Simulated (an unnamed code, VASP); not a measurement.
## GaAs (F-43m): VASP beside the unnamed code

Wanted: the spread between two codes on one cell, functional and k mesh. The cell is taken from a series of runs on this material, whose earlier steps may have relaxed, scaled, displaced or heated it; both programs get it as it stands.

Main program and level: unnamed code; plane waves, with VASP 6.6.1 beside it; HSE06 form with 40 % exact exchange.

## 1. Starting point

The structure is cubic, space group F-43m (No. 216). The conventional cell has a = 5.660 Å, b = 5.660 Å, c = 5.660 Å, α = 90.00°, β = 90.00°, γ = 90.00°. Ga has 4 As at 2.45 Å nearest. As has 4 Ga at 2.45 Å nearest. Farther neighbours are not listed.

Structure file:

```xyz
8
Lattice="5.6600 0.0000 0.0000 0.0000 0.0000 -5.6600 0.0000 5.6600 0.0000" Properties=species:S:1:pos:R:3 pbc="T T T"
Ga    0.0000    0.0000    0.0000
Ga    0.0000    2.8300   -2.8300
Ga    2.8300    2.8300    0.0000
Ga    2.8300    0.0000   -2.8300
As    1.4150    4.2450   -1.4150
As    1.4150    1.4150   -4.2450
As    4.2450    1.4150   -1.4150
As    4.2450    4.2450   -4.2450
```

## 2. VASP: single point, HSE06 form with 40 % exact exchange

With cell and atoms fixed, the geometry can't cause a difference; cores, projectors, grids and the points listed under the comparison can.

Lines of VASP's logs that name or quote its potential files are left out.

The run reads the wave functions of an earlier VASP run, which isn't shown here.

The input, INCAR:

```
SYSTEM = GaAs
PREC = Accurate
ENCUT = 400
EDIFF = 1E-06
NELM = 100
ISMEAR = 0
SIGMA = 0.01
LREAL = .FALSE.
ALGO = Normal
LHFCALC = .TRUE.
AEXX = 0.4
GGA = PE
HFSCREEN = 0.208
LASPH = .TRUE.
NBANDS = 44
PRECFOCK = Fast
LORBIT = 11
LWAVE = .FALSE.
LCHARG = .FALSE.
NCORE = 8
ISIF = 2
ISYM = 0
```

The input, POSCAR:

```
GaAs
1.0
    5.6600000000      0.0000000000      0.0000000000
    0.0000000000      0.0000000000     -5.6600000000
    0.0000000000      5.6600000000      0.0000000000
Ga As
4 4
Direct
    0.0000000000      0.0000000000      0.0000000000
    0.0000000000      0.5000000000      0.5000000000
    0.5000000000      0.0000000000      0.5000000000
    0.5000000000      0.5000000000      0.0000000000
    0.2500000000      0.2500000000      0.7500000000
    0.2500000000      0.7500000000      0.2500000000
    0.7500000000      0.2500000000      0.2500000000
    0.7500000000      0.7500000000      0.7500000000
```

The input, KPOINTS:

```
Automatic mesh
0
Gamma
2 2 2
0.25 0.25 0.25
```

The projector-augmented-wave data sets are Ga_d and As (PBE family, release 64).

Command:

```
$ mpirun -np 8 vasp_std
```

Numbers of over 12 decimals in the logs are rounded to 6 here.

What it wrote:

```text
[banner, memory and clock lines left out]
running    8 mpi-ranks, on    1 nodes
 distrk:  each k-point on    8 cores,    1 groups
 distr:  one band on    8 cores,    1 groups

 POSCAR found type information on POSCAR GaAs
 POSCAR found :  2 types and       8 ions
|                                                                             |
|           W    W    AA    RRRRR   N    N  II  N    N   GGGG   !!!           |
|           W    W   A  A   R    R  NN   N  II  NN   N  G    G  !!!           |
|           W    W  A    A  R    R  N N  N  II  N N  N  G       !!!           |
|           W WW W  AAAAAA  RRRRR   N  N N  II  N  N N  G  GGG   !            |
|           WW  WW  A    A  R   R   N   NN  II  N   NN  G    G                |
|           W    W  A    A  R    R  N    N  II  N    N   GGGG   !!!           |
|                                                                             |
|     For optimal performance we recommend to set                             |
|       NCORE = 2 up to number-of-cores-per-socket                            |
|     NCORE specifies how many cores store one orbital (NPAR=cpu/NCORE).      |
|     This setting can greatly improve the performance of VASP for DFT.       |
|     The default, NCORE=1 might be grossly inefficient on modern             |
|     multi-core architectures or massively parallel machines. Do your [...]  |
|     Unfortunately you need to use the default for GW and RPA                |
|     calculations (for HF NCORE is supported but not extensively tested      |
|     yet).                                                                   |
|                                                                             |

 LDA part: xc-table for (Slater+PW92), standard interpolation
|                                                                             |
|           W    W    AA    RRRRR   N    N  II  N    N   GGGG   !!!           |
|           W    W   A  A   R    R  NN   N  II  NN   N  G    G  !!!           |
|           W    W  A    A  R    R  N N  N  II  N N  N  G       !!!           |
|           W WW W  AAAAAA  RRRRR   N  N N  II  N  N N  G  GGG   !            |
|           WW  WW  A    A  R   R   N   NN  II  N   NN  G    G                |
|           W    W  A    A  R    R  N    N  II  N    N   GGGG   !!!           |
|                                                                             |
|     Your generating k-point grid is not commensurate with the symmetry      |
|     of the lattice. This can cause slow convergence with respect to         |
|     k-points for HF-type calculations.                                      |
|     Suggested SOLUTIONS:                                                    |
|      ) If not already the case, use automatic k-point generation,           |
|      ) and/or shift your grid to Gamma (G) (e.g. required for               |
|        hexagonal, fcc, and fcc-orthorhombic lattices).                      |
|      ) and/or set KBLOWUP = .FALSE.                                         |
|                                                                             |

 found WAVECAR, reading the header
 POSCAR, INCAR and KPOINTS ok, starting setup
 FFT: planning ... GRIDC
 FFT: planning ... GRID_SOFT
 FFT: planning ... GRID
 reading WAVECAR
 the WAVECAR file was read successfully
 initial charge from wavefunction
 entering main loop
       N       E                     dE             d eps       ncg     rms          rms(c)
DAV:   1    -0.435798867143E+02   -0.43580E+02   -0.74917E+00  4320   0.353E+01    0.461E+00
DAV:   2    -0.437014345623E+02   -0.12155E+00   -0.14344E+00  3632   0.799E+00    0.628E+00
DAV:   3    -0.436867127637E+02    0.14722E-01   -0.10752E-01  4048   0.288E+00    0.416E+00
DAV:   4    -0.436790472908E+02    0.76655E-02   -0.14537E-02  3656   0.104E+00    0.257E+00
DAV:   5    -0.436762735399E+02    0.27738E-02   -0.28292E-03  3136   0.376E-01    0.151E+00
DAV:   6    -0.436755880548E+02    0.68549E-03   -0.11606E-03  3176   0.252E-01    0.866E-01
DAV:   7    -0.436753852969E+02    0.20276E-03   -0.30499E-04  3144   0.168E-01    0.490E-01
DAV:   8    -0.436753023846E+02    0.82912E-04   -0.75952E-05  3372   0.106E-01    0.273E-01
DAV:   9    -0.436752714633E+02    0.30921E-04   -0.28821E-05  3048   0.634E-02    0.146E-01
DAV:  10    -0.436752623618E+02    0.91015E-05   -0.11279E-05  3244   0.345E-02    0.769E-02
DAV:  11    -0.436752600191E+02    0.23428E-05   -0.35707E-06  2544   0.216E-02    0.399E-02
DAV:  12    -0.436752595096E+02    0.50951E-06   -0.11840E-06  1672   0.128E-02
   1 F= -.43675260E+02 E0= -.43675260E+02  d E =-.111764E-17
```

Hardware: 8 MPI ranks of Intel Xeon 6975P-C (Granite Rapids), shared host.

OUTCAR, selected parts (step 2):

```text
ion  position               nearest neighbor table
   1  0.000  0.000  0.000-   5 2.45   6 2.45   7 2.45   8 2.45
   2  0.000  0.500  0.500-   5 2.45   6 2.45   7 2.45   8 2.45
   3  0.500  0.000  0.500-   5 2.45   6 2.45   7 2.45   8 2.45
   4  0.500  0.500  0.000-   5 2.45   6 2.45   7 2.45   8 2.45
   5  0.250  0.250  0.750-   1 2.45   2 2.45   3 2.45   4 2.45
   6  0.250  0.750  0.250-   1 2.45   2 2.45   3 2.45   4 2.45
   7  0.750  0.250  0.250-   1 2.45   2 2.45   3 2.45   4 2.45
   8  0.750  0.750  0.750-   1 2.45   2 2.45   3 2.45   4 2.45

 Found     32 irreducible k-points:

   k-points           NKPTS =     32   k-points in BZ     NKDIM =     64   number of bands    NBANDS=     44

   dimension x,y,z NGX =    40 NGY =   40 NGZ =   40
   dimension x,y,z NGXF=    80 NGYF=   80 NGZF=   80

   ENCUT  =  400.0 eV  29.40 Ry    5.42 a.u.   9.23  9.23  9.23*2*pi/ulx,y,z

   NELECT =      72.0000    total number of electrons

 k-points in reciprocal lattice and weights: Automatic mesh
   0.12500000  0.12500000  0.12500000       0.031
  -0.12500000  0.12500000  0.12500000       0.031
  -0.12500000 -0.12500000  0.12500000       0.031
   0.12500000 -0.12500000  0.12500000       0.031
  -0.37500000  0.12500000  0.12500000       0.031
   0.12500000 -0.37500000  0.12500000       0.031
   0.12500000  0.12500000 -0.37500000       0.031
  -0.12500000 -0.37500000  0.12500000       0.031
   0.37500000  0.12500000  0.12500000       0.031
[...]
0.37500000  0.37500000 -0.37500000       0.031
  -0.37500000  0.37500000 -0.37500000       0.031

  exchange ACFDT corr.  =         0.00000000  see jH, gK, PRB 81, 115126

 average (electrostatic) potential at core
       1 -55.2679       2 -55.2678       3 -55.2679       4 -55.2678       5 -44.4248
       6 -44.4248       7 -44.4248       8 -44.4248

 E-fermi :   3.0024

 k-point     1 :       0.1250    0.1250    0.1250
  band No.  band energies     occupation
    ...
     32       0.3786      2.00000
     33       0.3786      2.00000
     34       1.2516      2.00000
     35       2.9434      2.00000
     36       2.9434      2.00000
     37       5.9680      0.00000
     38       5.9680      0.00000
     39       5.9680      0.00000
     40       6.1303      0.00000
     41       7.0398      0.00000
    ...

 k-point     2 :      -0.1250    0.1250    0.1250
  band No.  band energies     occupation
    ...
     32       0.3786      2.00000
     33       0.3786      2.00000
     34       1.2516      2.00000
     35       2.9434      2.00000
     36       2.9434      2.00000
     37       5.9680      0.00000
     38       5.9680      0.00000
     39       5.9680      0.00000
     40       6.1303      0.00000
     41       7.0398      0.00000
    ...

 k-point     3 :      -0.1250   -0.1250    0.1250
  band No.  band energies     occupation
    ...
     32       0.3786      2.00000
     33       0.3786      2.00000
     34       1.2516      2.00000
     35       2.9434      2.00000
     36       2.9434      2.00000
     37       5.9680      0.00000
     38       5.9680      0.00000
     39       5.9680      0.00000
     40       6.1303      0.00000
     41       7.0398      0.00000
    ...

  Total       -1.0205876     -1.0205884     -1.0205288      0.0000096     -0.0000213      0.0000393
  in kB       -9.0180277     -9.0180352     -9.0175086      0.0000852     -0.0001878      0.0003476
  external PRESSURE =      -9.0178572 kB  Pullay stress =       0.0000000 kB

  energy-cutoff  :      400.00
  volume of cell :      181.32
      direct lattice vectors                 reciprocal lattice vectors
     5.660000000  0.000000000  0.000000000     0.176678445  0.000000000  0.000000000
     0.000000000  0.000000000 -5.660000000     0.000000000  0.000000000 -0.176678445
     0.000000000  5.660000000  0.000000000     0.000000000  0.176678445  0.000000000

 POSITION                                       TOTAL-FORCE (eV/Angst)
 -----------------------------------------------------------------------------------
      0.00000      0.00000      0.00000         0.000005     -0.000026      0.000009
      0.00000      2.83000     -2.83000         0.000038      0.000063     -0.000029
      2.83000      2.83000      0.00000        -0.000028      0.000029      0.000008
      2.83000      0.00000     -2.83000        -0.000007     -0.000044     -0.000019
      1.41500      4.24500     -1.41500        -0.000001     -0.000003      0.000007
      1.41500      1.41500     -4.24500        -0.000000     -0.000007      0.000008
      4.24500      1.41500     -1.41500        -0.000004     -0.000007      0.000007
      4.24500      4.24500     -4.24500        -0.000004     -0.000003      0.000007
 -----------------------------------------------------------------------------------
    total drift:                                0.000001      0.000078     -0.000044

  FREE ENERGIE OF THE ION-ELECTRON SYSTEM (eV)
  ---------------------------------------------------
  free  energy   TOTEN  =       -43.6752595096 eV

  energy  without entropy=      -43.6752595096  energy(sigma->0) =      -43.67525951

 total charge
# of ion       s       p       d       tot
------------------------------------------
    1        0.819   0.794  10.018  11.631
    2        0.819   0.794  10.018  11.631
    3        0.819   0.794  10.018  11.631
    4        0.819   0.794  10.018  11.631
    5        1.228   1.670   0.032   2.930
    6        1.228   1.670   0.032   2.930
    7        1.228   1.670   0.032   2.930
    8        1.228   1.670   0.032   2.930
--------------------------------------------------
tot          8.187   9.856  40.200  58.242

[... 3 further parts left out ...]
```

The k-mesh is coarse for exact exchange; levels may shift by about 0.1 eV on a finer one.

## Going back: VASP summed other k points than those typed

The log of VASP's single point in step 2 has this warning:

```text
 -----------------------------------------------------------------------------
|                                                                             |
|           W    W    AA    RRRRR   N    N  II  N    N   GGGG   !!!           |
|           W    W   A  A   R    R  NN   N  II  NN   N  G    G  !!!           |
|           W    W  A    A  R    R  N N  N  II  N N  N  G       !!!           |
|           W WW W  AAAAAA  RRRRR   N  N N  II  N  N N  G  GGG   !            |
|           WW  WW  A    A  R   R   N   NN  II  N   NN  G    G                |
|           W    W  A    A  R    R  N    N  II  N    N   GGGG   !!!           |
|                                                                             |
|     Your generating k-point grid is not commensurate with the symmetry      |
|     of the lattice. This can cause slow convergence with respect to         |
|     k-points for HF-type calculations.                                      |
|     Suggested SOLUTIONS:                                                    |
|      ) If not already the case, use automatic k-point generation,           |
|      ) and/or shift your grid to Gamma (G) (e.g. required for               |
|        hexagonal, fcc, and fcc-orthorhombic lattices).                      |
|      ) and/or set KBLOWUP = .FALSE.                                         |
|                                                                             |
 -----------------------------------------------------------------------------
```

KPOINTS asks for a 2×2×2 mesh shifted by a quarter step, which is 8 points. The lattice's rotations don't map that mesh onto itself, and even with ISYM = 0 VASP adds its images, so it ran on 32 points. The two programs therefore didn't have the same mesh.

The rerun sets ISYM = -1, which keeps the points as typed. It starts from fresh semilocal orbitals, as the first run did. Changes to INCAR:

```diff
-ISYM = 0
+ISYM = -1
+KPAR = 2
```

KPAR shares the k points among the ranks. Started by `mpirun -np 16 vasp_std`, it ends with:

```text
DAV:  10    -0.437303562545E+02    0.92476E-05   -0.10112E-05   812   0.319E-02    0.769E-02
DAV:  11    -0.437303538798E+02    0.23747E-05   -0.31091E-06   580   0.184E-02    0.400E-02
DAV:  12    -0.437303533648E+02    0.51503E-06   -0.10735E-06   396   0.113E-02
   1 F= -.43730353E+02 E0= -.43730353E+02  d E =-.625285E-41
```

The runs of the test:

| run | k points | energy (eV) | pressure (GPa) |
| --- | --- | --- | --- |
| first run | 32 | -43.6753 | -0.90 |
| rerun | 8 | -43.7304 | -1.00 |

The warning on the mesh is gone from the rerun's log. The first run was on 8 MPI ranks of Intel Xeon 6975P-C (Granite Rapids), shared host. The rerun used another build of VASP 6.6.1, on 16 MPI ranks of AMD EPYC (Zen 4) in a virtual machine, shared host.

The energy goes from -43.6753 to -43.7304 eV. The rerun's values are the ones to compare with the unnamed code's, although the first run had more k points.

[end of part 1 of 2]

[Lines on the potential files, build, host, timing and source positions are cut from VASP's logs without a mark.]

[Logs are printed without paths, hosts, clocks, repeated set-up lines and the standing remarks that a program may print on its own settings, such as how far it seeks lower states.]

[Hosts, paths, dates, database ids (printed as entryN), source tags and the programs' standing remarks are cut or masked in the printed files.]

[VASP runs that did not converge can be left out without a line of their own.]
